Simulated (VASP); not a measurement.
## CrSeO: relaxation of cell and atoms with PBE

CrSeO, a slab with vacuum:

```
Cr O Se
1.0
     2.98938    0.00000    0.00000
    -1.49469    2.58888    0.00000
     0.00000    0.00000   18.00000
Cr O Se
1 1 1
Direct
  0.33333 0.66667 0.50000
  0.66667 0.33333 0.58108
  0.66667 0.33333 0.41892
```

- Program: VASP 6.6.1
- Task: relaxation of cell and atoms
- Functional: PBE
- Potentials or basis: VASP PAW PBE potentials, release 64 (Cr_pv, O, Se)
- Cutoff: 800 eV
- k mesh: 12 × 12 × 1
- Occupations: fermi-dirac, width 0.02 eV
- Spin: no spin polarisation
- Dipole correction: yes
- Further INCAR settings: ALGO = Normal; EDIFF = 1e-07; AMIX = 0.1; BMIX = 0.0001; NELMDL = -8; IBRION = 2; EDIFFG = -0.005; NSW = 80; ISIF = 3

The relaxed cell is a = 2.934 Å, b = 2.934 Å, c = 17.190 Å, α = 90.00°, β = 90.00°, γ = 120.00°, the space group after relaxing (to 0.1 Å) is P3m1 (No. 156) and the energy gained by relaxing is 544.5 meV/atom. The ionic steps are 16 and the band gap on the k mesh is zero (bands 12 and 13 overlap by 0.31 eV).

Forces on the atoms (eV/Å):
```
Cr   0.000  0.000  0.001
O    0.000  0.000  0.002
Se   0.000  0.000 -0.003
```

Step by step:
```csv
step,energy change (eV),largest force (eV/Å),pressure (GPa),volume (Å³)
1,0.0000,7.8098,-0.93,139.30
2,-1.4712,1.4892,-1.43,133.89
3,-1.5613,0.8812,-2.52,135.15
4,-1.5116,1.6921,3.80,122.04
5,-1.6207,0.4560,-0.19,129.30
6,-1.6207,0.4597,-0.13,129.19
7,-1.6314,0.2127,-0.07,128.63
8,-1.6328,0.1447,0.00,128.23
9,-1.6332,0.0315,-0.03,128.37
10,-1.6332,0.0369,-0.02,128.36
11,-1.6334,0.0164,-0.02,128.25
12,-1.6334,0.0133,-0.02,128.26
13,-1.6334,0.0143,-0.02,128.25
14,-1.6334,0.0102,0.03,128.16
15,-1.6334,0.0032,-0.02,128.21
16,-1.6334,0.0026,0.01,128.19
```

Final structure:
```xyz
3
Lattice="2.9345 0.0000 0.0000 -1.4672 2.5413 0.0000 0.0000 0.0000 17.1899" Properties=species:S:1:pos:R:3 pbc="T T T"
Cr    0.0000    1.6942    8.8444
O     1.4672    0.8471    9.8242
Se    1.4672    0.8471    7.1162
```

Levels at points of the mesh, in eV from the Fermi level:
| k point | band 9 | band 10 | band 11 | band 12 | band 13 | band 14 | band 15 | band 16 |
| --- | --- | --- | --- | --- | --- | --- | --- | --- |
| (0.00, 0.00, 0.00) | -3.88 | -1.40 | -1.40 | 0.24 | 1.56 | 1.56 | 2.95 | 2.95 |
| (0.50, 0.00, 0.00) | -4.53 | -2.84 | -1.71 | -0.86 | 0.25 | 0.54 | 1.67 | 2.43 |

It took 13 min on 4 MPI ranks on Intel(R) Xeon(R) Platinum 8259CL CPU @ 2.50GHz (Skylake/Cascade Lake), with other jobs on the host, peak memory 0.47 GiB a rank.

Caveat: the relaxation moved the vacuum too, so the length across it says nothing of the material; the run has no spin polarisation; semilocal functionals often make such compounds metallic where correlation or magnetic order opens a gap, which also shifts bond lengths. Spin polarisation is off, so any magnetic state and its effect on volume and gap are missing.

A second look at the settings:

A setting needs another look in the VASP run above. ISIF = 3 relaxes the whole cell, including the vector across the vacuum. That length has no physical value to relax to, so the relaxed volume means nothing, and if the vacuum shrinks the periodic images begin to interact. Only the in-plane vectors should relax.

So the calculation was run again with this line in the INCAR, and nothing else changed:

```
LATTICE_CONSTRAINTS = .TRUE. .TRUE. .FALSE.
```

|  | first run | second run |
| --- | --- | --- |
| length of the vector across the vacuum (Å) | 17.190 | 18.000 |
| relaxed length of the first cell vector (Å) | 2.934 | 2.934 |
| relaxed length of the second cell vector (Å) | 2.934 | 2.934 |

The first run's third vector and volume are artefacts of the relaxation. The in-plane vectors agree to 0.002 Å, so those stand.

Both runs used VASP 6.6.1, the later one in a build with local bug fixes that don't change this comparison. The second took 13 min on one core of an Intel Xeon Platinum 8259CL, on a shared host.

The run was started with:

```sh
cat potpaw_PBE.64/Cr_pv/POTCAR potpaw_PBE.64/O/POTCAR potpaw_PBE.64/Se/POTCAR > POTCAR
mpirun -np 4 vasp_std > vasp.out
```
